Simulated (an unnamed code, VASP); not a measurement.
**Cross-check of CsH between VASP and the unnamed code**

Wanted: the spread between two codes on one cell, functional and k mesh. The cell is taken from a series of VASP runs on this material, whose earlier steps may have relaxed, scaled or displaced it; both programs get it as it stands.

Method: plane waves, with VASP 6.6.1 beside it; single point at LDA, single point at LDA, spin-orbit coupling and band structure at LDA, in the unnamed code.

## Step 1: Starting point

The structure is cubic, space group Pm-3m (No. 221). The conventional cell has a = 3.818 Å, b = 3.818 Å, c = 3.818 Å, α = 90.00°, β = 90.00°, γ = 90.00°. Cs has 8 H at 3.31 Å nearest. Nearest to H lie 8 Cs at 3.31 Å. Farther neighbours are not listed.

Structure file:

```xyz
2
Lattice="3.8184 0.0000 0.0000 0.0000 3.8184 0.0000 0.0000 0.0000 3.8184" Properties=species:S:1:pos:R:3 pbc="T T T"
Cs    0.0000    0.0000    0.0000
H     1.9092    1.9092    1.9092
```

## Step 2: VASP: single point, LDA

With cell and atoms fixed, the geometry can't cause a difference; cores, projectors, grids and the points listed under the comparison can.

Lines of VASP's logs that name or quote its potential files are left out.

Input file INCAR:

```
SYSTEM = CsH
PREC = Accurate
ENCUT = 400
EDIFF = 1E-08
NELM = 100
ISMEAR = 0
SIGMA = 0.02
LREAL = .FALSE.
ALGO = Normal
GGA = CA
NBANDS = 11
LORBIT = 11
LWAVE = .FALSE.
LCHARG = .FALSE.
KPAR = 4
```

Input file POSCAR:

```
CsH
1.0
    3.8184090000      0.0000000000      0.0000000000
    0.0000000000      3.8184090000      0.0000000000
    0.0000000000      0.0000000000      3.8184090000
Cs H
1 1
Direct
    0.0000000000      0.0000000000      0.0000000000
    0.5000000000      0.5000000000      0.5000000000
```

Input file KPOINTS:

```
Automatic mesh
0
Gamma
8 8 8
0 0 0
```

Input file KPOINTS_OPT:

```
points round the band edges
26
Reciprocal
  0.5000000000   0.5000000000   0.5000000000 1
  0.5000000000   0.0000000000   0.0000000000 1
  0.4951382507   0.5000000000   0.5000000000 1
  0.5048617493   0.5000000000   0.5000000000 1
  0.5000000000   0.4951382507   0.5000000000 1
  0.5000000000   0.5048617493   0.5000000000 1
  0.5000000000   0.5000000000   0.4951382507 1
  0.5000000000   0.5000000000   0.5048617493 1
  0.4817684400   0.5000000000   0.5000000000 1
  0.5182315600   0.5000000000   0.5000000000 1
  0.5000000000   0.4817684400   0.5000000000 1
  0.5000000000   0.5182315600   0.5000000000 1
  0.5000000000   0.5000000000   0.4817684400 1
  0.5000000000   0.5000000000   0.5182315600 1
  0.4951382507   0.0000000000   0.0000000000 1
  0.5048617493   0.0000000000   0.0000000000 1
  0.5000000000  -0.0048617493   0.0000000000 1
  0.5000000000   0.0048617493   0.0000000000 1
  0.5000000000   0.0000000000  -0.0048617493 1
  0.5000000000   0.0000000000   0.0048617493 1
  0.4817684400   0.0000000000   0.0000000000 1
  0.5182315600   0.0000000000   0.0000000000 1
  0.5000000000  -0.0182315600   0.0000000000 1
  0.5000000000   0.0182315600   0.0000000000 1
  0.5000000000   0.0000000000  -0.0182315600 1
  0.5000000000   0.0000000000   0.0182315600 1
```

Potentials, in the order of the species: Cs_sv and H (LDA family, release 64).

Command:

```bash
$ mpirun -np 4 vasp_std
```

Numbers of over 12 decimals in the logs are rounded to 6 here.

What it wrote:

```text
[banner, memory and clock lines left out]
running    4 mpi-ranks, on    1 nodes
 distrk:  each k-point on    1 cores,    4 groups
 distr:  one band on    1 cores,    1 groups

 POSCAR found type information on POSCAR CsH
 POSCAR found :  2 types and       2 ions
 LDA part: xc-table for (Slater(with rela. corr.)+CA(PZ))
 , standard interpolation
 POSCAR, INCAR and KPOINTS ok, starting setup
 FFT: planning ... GRIDC
 FFT: planning ... GRID_SOFT
 FFT: planning ... GRID
 WAVECAR not read
 entering main loop
       N       E                     dE             d eps       ncg     rms          rms(c)
DAV:   1     0.383713628421E+02    0.38371E+02   -0.37076E+03   770   0.631E+02
DAV:   2    -0.278639465760E+01   -0.41158E+02   -0.38531E+02   999   0.110E+02
DAV:   3    -0.557877682887E+01   -0.27924E+01   -0.27879E+01   934   0.309E+01
DAV:   4    -0.559732703785E+01   -0.18550E-01   -0.18549E-01   864   0.295E+00
DAV:   5    -0.559739447359E+01   -0.67436E-04   -0.67435E-04   927   0.189E-01    0.323E+00
DAV:   6    -0.502595381284E+01    0.57144E+00   -0.60310E-01   847   0.289E+00    0.130E+00
DAV:   7    -0.490090516148E+01    0.12505E+00   -0.49668E-01   866   0.251E+00    0.502E-01
DAV:   8    -0.490720649122E+01   -0.63013E-02   -0.45759E-02   818   0.880E-01    0.231E-01
DAV:   9    -0.490356861840E+01    0.36379E-02   -0.75007E-03   848   0.325E-01    0.349E-02
DAV:  10    -0.490361290078E+01   -0.44282E-04   -0.80705E-04   833   0.114E-01    0.185E-02
DAV:  11    -0.490361342973E+01   -0.52895E-06   -0.21552E-05   845   0.173E-02    0.672E-03
DAV:  12    -0.490361216737E+01    0.12624E-05   -0.48273E-06   893   0.856E-03    0.271E-03
DAV:  13    -0.490361219856E+01   -0.31193E-07   -0.32601E-07   845   0.262E-03    0.137E-03
DAV:  14    -0.490361218791E+01    0.10654E-07   -0.37156E-08   815   0.821E-04    0.422E-04
DAV:  15    -0.490361218914E+01   -0.12287E-08   -0.60763E-09   501   0.349E-04
   1 F= -.49036122E+01 E0= -.49036122E+01  d E =-.580208E-31
 Start KPOINTS_OPT (optional k-point list driver)
k-point batch [1-26\26]
       N       E                     dE             ncg
DAV:   1    -0.108042945769E+04   -0.89081E+04      572
DAV:   2    -0.213423260690E+04   -0.10538E+04      745
DAV:   3    -0.219072832682E+04   -0.56496E+02      680
DAV:   4    -0.219111176865E+04   -0.38344E+00      722
DAV:   5    -0.219111359948E+04   -0.18308E-02      667
DAV:   6    -0.219111361016E+04   -0.10684E-04      744
DAV:   7    -0.219111361022E+04   -0.58979E-07      690
DAV:   8    -0.219111361022E+04   -0.18449E-08      598
```

OUTCAR, selected parts (step 2):

```text
ion  position               nearest neighbor table
   1  0.000  0.000  0.000-
   2  0.500  0.500  0.500-

  LATTYP: Found a simple cubic cell.
 ALAT       =     3.8184090000

 Subroutine GETGRP returns: Found 48 space group operations
 (whereof 48 operations were pure point group operations)

The static configuration has the point symmetry O_h .

 Found     35 irreducible k-points:

   k-points           NKPTS =     35   k-points in BZ     NKDIM =     35   number of bands    NBANDS=     11

   dimension x,y,z NGX =    28 NGY =   28 NGZ =   28
   dimension x,y,z NGXF=    56 NGYF=   56 NGZF=   56

   ENCUT  =  400.0 eV  29.40 Ry    5.42 a.u.   6.23  6.23  6.23*2*pi/ulx,y,z

   NELECT =      10.0000    total number of electrons

 k-points in reciprocal lattice and weights: Automatic mesh
   0.00000000  0.00000000  0.00000000       0.002
   0.12500000  0.00000000  0.00000000       0.012
   0.25000000  0.00000000  0.00000000       0.012
   0.37500000  0.00000000  0.00000000       0.012
   0.50000000  0.00000000  0.00000000       0.006
   0.12500000  0.12500000  0.00000000       0.023
   0.25000000  0.12500000  0.00000000       0.047
   0.37500000  0.12500000  0.00000000       0.047
   0.50000000  0.12500000  0.00000000       0.023
[...]
0.50000000  0.50000000  0.37500000       0.012
   0.50000000  0.50000000  0.50000000       0.002

 average (electrostatic) potential at core
       1 -49.4730       2 -32.3703

 E-fermi :   0.8282

 k-point     1 :       0.0000    0.0000    0.0000
  band No.  band energies     occupation
      1     -21.2042      2.00000
      2      -7.2639      2.00000
      3      -7.2639      2.00000
      4      -7.2639      2.00000
      5      -1.4669      2.00000
      6       3.7239      0.00000
      7       3.7239      0.00000
      8       7.6326      0.00000
      9       9.9470      0.00000
     10       9.9470      0.00000
    ...

 k-point     2 :       0.1250    0.0000    0.0000
  band No.  band energies     occupation
      1     -21.1815      2.00000
      2      -7.5440      2.00000
      3      -7.2411      2.00000
      4      -7.2411      2.00000
      5      -1.2158      2.00000
      6       3.8187      0.00000
      7       4.0382      0.00000
      8       7.2081      0.00000
      9       8.8238      0.00000
     10       8.8238      0.00000
    ...

 k-point     3 :       0.2500    0.0000    0.0000
  band No.  band energies     occupation
      1     -21.1258      2.00000
      2      -8.1328      2.00000
      3      -7.1849      2.00000
      4      -7.1849      2.00000
      5      -0.6331      2.00000
      6       4.0727      0.00000
      7       4.1636      0.00000
      8       7.3683      0.00000
      9       7.6125      0.00000
     10       7.6125      0.00000
    ...

  Total       -0.6889725     -0.6889725     -0.6889725      0.0000000      0.0000000     -0.0000000
  in kB      -19.8273708    -19.8273708    -19.8273708      0.0000000      0.0000000     -0.0000000
  external PRESSURE =     -19.8273708 kB  Pullay stress =       0.0000000 kB

  energy-cutoff  :      400.00
  volume of cell :       55.67
      direct lattice vectors                 reciprocal lattice vectors
     3.818409000  0.000000000  0.000000000     0.261889179  0.000000000  0.000000000
     0.000000000  3.818409000  0.000000000     0.000000000  0.261889179  0.000000000
     0.000000000  0.000000000  3.818409000     0.000000000  0.000000000  0.261889179

 POSITION                                       TOTAL-FORCE (eV/Angst)
 -----------------------------------------------------------------------------------
      0.00000      0.00000      0.00000         0.000000      0.000000      0.000000
      1.90920      1.90920      1.90920         0.000000      0.000000      0.000000
 -----------------------------------------------------------------------------------
    total drift:                                0.000000      0.000000     -0.000000

  FREE ENERGIE OF THE ION-ELECTRON SYSTEM (eV)
  ---------------------------------------------------
  free  energy   TOTEN  =        -4.9036121891 eV

  energy  without entropy=       -4.9036121891  energy(sigma->0) =       -4.90361219

 total charge
# of ion       s       p       d       tot
------------------------------------------
    1        1.839   4.670   0.049   6.557
    2        0.456   0.000   0.000   0.456
--------------------------------------------------
tot          2.295   4.670   0.049   7.013

[... 3 further parts left out ...]
```

The run ends at a pressure of -1.98 GPa.

## Step 3: unnamed code: single point, LDA

The unnamed code runs on its default PAW (the set named soft_2) files.

The same cell, functional (in two slightly different forms), mesh and smearing now go to the unnamed code, which takes its cutoff from its data sets.

Input file input.yaml:

```yaml
crystal:
  lattice:
    - [3.818409, 0.0, 0.0]
    - [0.0, 3.818409, 0.0]
    - [0.0, 0.0, 3.818409]
  atoms:
    - { symbol: Cs, position: [0.0, 0.0, 0.0] }
    - { symbol: H, position: [0.5, 0.5, 0.5] }
hamiltonian:
  xc: lda
  pseudopotentials: { kind: paw }
kpoints:
  mp_grid: { grid: [8, 8, 8] }
scf:
  occupations: { method: gaussian, width: 0.02 }
  n_extra_bands: 4
output:
  forces: true
  stress: true
  eigenvalues: true
  write_density: true
  write_potential: true
  elf: true
  volumetric_format: npy
```

Command:

```bash
$ dft run input.yaml --threads 2 --pin off --max-ram 4608MiB --backend cpu --events-out ev --progress --plain --runs-dir out
```

What it wrote:

```text
scf.n_extra_bands = 4 over 5 filled bands (N_el = 10.0): the run solves 9 bands
Engine: dft, aarch64-unknown-linux-gnu
Pseudopotentials: kind: paw
Pseudopotential: Cs, paw, valence charge 9, recommended cutoff 420 eV (normal), Cs.paw
Pseudopotential: H, paw, valence charge 1, recommended cutoff 420 eV (normal), H.paw
Functional definition: SPW92
  exchange = slater_x
  correlation = pw_c
Crystal: 2 atoms, lattice volume = 55.673 Å³
Basis set: ecut = 420 eV, 1045 PW (Γ)
Bands: 9, of which v1, the nominal top of the filled ones, is band 5 counted from 1 (4 counted from 0)
Symmetry: 48 space group operations
Space group: Pm-3m (ITA 221), of the structure as read, at distance tolerance 3.8e-5 Å
k-points: 35 of 512
Non-local potential: Cs, projectors of the file, l = 0: 3, l = 1: 2, l = 2: 2, l = 3: 2
Non-local potential: H, projectors of the file, l = 0: 2, l = 1: 1
PAW form: soft (Blöchl's): semilocal exchange-correlation on the pseudo side does not see the compensation charge
PAW frozen core: Cs, regenerated for the run's functional, and the local potential with it (the file was generated under x = pbe(κ = 0.804, μ = 0.219515), c = pbe(β = 0.066725))
PAW one-centre angular grid: Cs, 194 points (default); XC on 64 Gauss nodes
PAW one-centre angular grid: H, 110 points (default); XC on 64 Gauss nodes
Initial density: superposition of atomic densities (neutral atoms: chi_scale 0, normalization atom), corrected by the library's trained network
Initial wavefunctions: pseudopotential atomic-orbital guess
Functional: x = slater, c = lda
SCF iter   1: F=—  HF=-5520.924531 eV  |F-HF|=—  |Δ(HF+E_count)|=         —  Δρ=8.71e-3  dr2=5.10e-2  ethr=1.77e-3  ⟨swp⟩=6.7  Hψ=2743  notcnv=0
preconditioner: auto → none  [insulator: Δε(μ)=2.018 eV  Ē_g=11.622 eV  σ=0.020 eV  W_gap=1.00  n_scr=6 (ndim 8)  ℏωp=14.1 eV  f_vac=0.000  D(μ)=0.00/eV (n_scr^D=0)  ε∞_Penn≈2.5]
SCF iter   2: F=—  HF=-5520.906462 eV  |F-HF|=—  |Δ(HF+E_count)|=   1.81e-2  Δρ=1.48e-3  dr2=1.04e-3  ethr=5.10e-4  ⟨swp⟩=2.1  Hψ=735  notcnv=0
SCF iter   3: F=—  HF=-5520.906255 eV  |F-HF|=—  |Δ(HF+E_count)|=   2.07e-4  Δρ=5.87e-4  dr2=1.32e-4  ethr=1.04e-5  ⟨swp⟩=1.3  Hψ=344  notcnv=0
SCF iter   4: F=—  HF=-5520.906248 eV  |F-HF|=—  |Δ(HF+E_count)|=   7.18e-6  Δρ=8.57e-5  dr2=1.77e-6  ethr=1.32e-6  ⟨swp⟩=2.1  Hψ=461  notcnv=0
SCF iter   5: F=—  HF=-5520.906248 eV  |F-HF|=—  |Δ(HF+E_count)|=   6.14e-8  Δρ=1.60e-5  dr2=1.45e-7  ethr=1.77e-8  ⟨swp⟩=2.0  Hψ=455  notcnv=0
SCF iter   6: F=-5520.906248 eV  HF=-5520.906248 eV  |F-HF|=3.40e-10  |Δ(HF+E_count)|=   7.08e-8  Δρ=1.46e-6  dr2=1.07e-9  ethr=1.00e-9  ⟨swp⟩=9.0  Hψ=2255  notcnv=0
SCF 1 converged in 6 iterations: F = -5520.906248 eV  dr2 = 1.07e-9
  greatest PAW one-centre occupation: 0.928 electrons in one spin orbital (limit 2), on the Cs atom at site 0 (counted from 0), in its partial waves of l = 0
SCF converged after 6 iterations
Free energy (F): -5520.906248 eV
Harris-Foulkes:  -5520.906248 eV  (|F-HF|=3.40e-10)
Internal energy: -5520.906248 eV  (E = F + TS)
E sigma→0 (E₀):  -5520.906248 eV
Fermi energy:    5.361914 eV
--- Per-component energies (eV) ---
  E_band       = -53.910473
  E_kinetic    = 154.662963
  E_local      = -237.113121  (includes V_loc(G=0)·N_el)
  E_nonlocal   = 33.695960
  E_hartree    = 78.181129
  E_xc         = -181.455794
  E_vxc        = -137.908219  (∫ρ·V_xc dr)
  E_paw        = -4903.238891  (= ΣΔE_a)
  E_vpaw       = -23.609647  (= ΣTr[D̂ρ^β])
  E_aug_tail   = -0.000990  (compensation charges beyond the density's cutoff)
  E_ewald      = -465.908061
  E_core_change = 0.270556  (= ΣΔE_core)
  E_smearing   = -0.000000  (= −TS)
  E_closure    = -0.000000  (closes the sum)
  Σ components = -5520.906248   (vs F -5520.906248, Δ=0.00e0)
--- Forces (eV/Å), atoms counted from 1 ---
  atom   1  Cs     0.00000000     0.00000000     0.00000000
  atom   2  H      0.00000000    -0.00000000    -0.00000000
  max |Σ_I F_I| component: 9.20e-30 eV/Å
--- Stress (GPa, compression-positive) ---
       -1.940068      -0.000000       0.000000
        0.000000      -1.940068       0.000000
        0.000000       0.000000      -1.940068
  P = ⅓ Tr σ = -1.9401 GPa (-19.401 kbar)
--- Band table (eV; the first three rows and the last of 35) ---
  k-point 0: bands = ["-17.6988", "-3.6943", "-3.6943", "-3.6943", "2.1000", "7.3166", "7.3166", "11.1893", "13.5957"]
  k-point 1: bands = ["-17.6764", "-3.9730", "-3.6714", "-3.6714", "2.3509", "7.4100", "7.6263", "10.7151", "12.3329"]
  k-point 2: bands = ["-17.6212", "-4.5598", "-3.6153", "-3.6153", "2.9328", "7.6617", "7.7428", "10.8164", "11.1637"]
  k-point 34: bands = ["-17.2469", "-4.6983", "-4.6983", "-4.6983", "4.2127", "6.6993", "6.6993", "6.6993", "14.9689"]
```

It took 1.2 s on 2 threads of Arm Neoverse V2, shared host; peak memory 0.29 GiB.

Reading the cycles: dr2 is the Hartree energy of the density residual (eV), the measure of convergence; HF is the Harris–Foulkes estimate of the energy, which meets the free energy F at convergence.

The run ends at a pressure of -1.94 GPa.

## Step 4: Side by side

Known differences besides the potentials themselves: the two LDA forms differ slightly; the cutoff is 420 eV in the unnamed code and 400 eV in VASP; VASP's log shows a relativistic correction to its local exchange, the unnamed code's none. Total energies have different zeros and are not compared.

The two programs side by side:

| quantity | unnamed code | VASP | difference |
| --- | --- | --- | --- |
| pressure (GPa) | -1.94 | -1.98 | +0.04 |
| gap on the k mesh (eV) | 2.299 | 2.268 | +0.031 |

A gap on the mesh is an upper bound, since the band edges may lie between its points. The unnamed code's pressure holds a Pulay correction of 0.03 GPa; VASP's holds none.

## Step 5: VASP: single point, LDA, spin-orbit coupling

A single point gives forces, pressure and levels at one fixed geometry, so differences don't come from the geometry; what else differs is listed under the comparison.

Edit INCAR of step 2 so:

```diff
@@ -10,3 +10,8 @@
 GGA = CA
-NBANDS = 11
+LNONCOLLINEAR = .TRUE.
+MAGMOM = 0 0 0 0 0 0
+NBANDS = 22
+GGA_COMPAT = .FALSE.
+LASPH = .TRUE.
+LSORBIT = .TRUE.
 LORBIT = 11
```

POSCAR is that of step 2.

KPOINTS is that of step 2.

KPOINTS_OPT is that of step 2.

Command:

```bash
$ mpirun -np 4 vasp_ncl
```

What it wrote:

```text
[... set-up lines as in an earlier step ...]
 entering main loop
       N       E                     dE             d eps       ncg     rms          rms(c)
DAV:   1     0.452801741275E+02    0.45280E+02   -0.34344E+03  1540   0.620E+02
DAV:   2    -0.189165344895E+01   -0.47172E+02   -0.44752E+02  1904   0.129E+02
DAV:   3    -0.571462431151E+01   -0.38230E+01   -0.38100E+01  1904   0.384E+01
DAV:   4    -0.574798139325E+01   -0.33357E-01   -0.33352E-01  1754   0.408E+00
[...]
DAV:  13    -0.505233159882E+01    0.77104E-06   -0.23620E-06  1712   0.646E-03    0.106E-03
DAV:  14    -0.505233160456E+01   -0.57402E-08   -0.10359E-07  1758   0.143E-03    0.481E-04
DAV:  15    -0.505233160521E+01   -0.64813E-09   -0.35630E-09   988   0.371E-04
   1 F= -.50523316E+01 E0= -.50523316E+01  d E =-.124673E-19  mag=    -0.0000    -0.0000     0.0000
 Start KPOINTS_OPT (optional k-point list driver)
k-point batch [1-26\26]
       N       E                     dE             ncg
DAV:   1    -0.961518544891E+03   -0.80342E+04     1144
DAV:   2    -0.218177192401E+04   -0.12203E+04     1506
DAV:   3    -0.227760590481E+04   -0.95834E+02     1354
DAV:   4    -0.227857276359E+04   -0.96686E+00     1460
DAV:   5    -0.227857873276E+04   -0.59692E-02     1362
DAV:   6    -0.227857878103E+04   -0.48272E-04     1494
DAV:   7    -0.227857878152E+04   -0.48487E-06     1354
DAV:   8    -0.227857878152E+04   -0.54688E-08     1262
```

Parts of OUTCAR (step 5):

```text
  Total       -0.6923963     -0.6923963     -0.6923963     -0.0000000      0.0000000      0.0000000
  in kB      -19.9259016    -19.9259016    -19.9259016     -0.0000000      0.0000000      0.0000000
  external PRESSURE =     -19.9259016 kB  Pullay stress =       0.0000000 kB

 POSITION                                       TOTAL-FORCE (eV/Angst)
 -----------------------------------------------------------------------------------
      0.00000      0.00000      0.00000         0.000000      0.000000      0.000000
      1.90920      1.90920      1.90920         0.000000      0.000000      0.000000
 -----------------------------------------------------------------------------------
    total drift:                               -0.000000      0.000000      0.000000

  FREE ENERGIE OF THE ION-ELECTRON SYSTEM (eV)
  ---------------------------------------------------
  free  energy   TOTEN  =        -5.0523316052 eV

  energy  without entropy=       -5.0523316052  energy(sigma->0) =       -5.05233161

 magnetization (x)
# of ion       s       p       d       tot
------------------------------------------
    1       -0.000   0.000   0.000   0.000
    2        0.000   0.000   0.000   0.000
--------------------------------------------------
tot         -0.000   0.000   0.000   0.000

 magnetization (y)
# of ion       s       p       d       tot
------------------------------------------
    1       -0.000   0.000   0.000   0.000
    2        0.000  -0.000   0.000  -0.000
--------------------------------------------------
tot         -0.000   0.000   0.000   0.000

 magnetization (z)
# of ion       s       p       d       tot
------------------------------------------
    1        0.000   0.000  -0.000  -0.000
    2        0.000   0.000   0.000   0.000
--------------------------------------------------
tot          0.000   0.000  -0.000  -0.000

[... 1 part as in an earlier step ...]

[... 2 further parts left out ...]
[key lines of the parts left out:]
E-fermi :   0.7908
```

The run ends at a pressure of -1.99 GPa.

(Continued in part 2 of 2.)

[Lines on the potential files, build, host, timing and source positions are cut from VASP's logs without a mark.]

[Logs are printed without paths, hosts, clocks, repeated set-up lines and the standing remarks that a program may print on its own settings, such as how far it seeks lower states.]

[Hosts, paths, dates, database ids (printed as entryN), source tags and the programs' standing remarks are cut or masked in the printed files.]
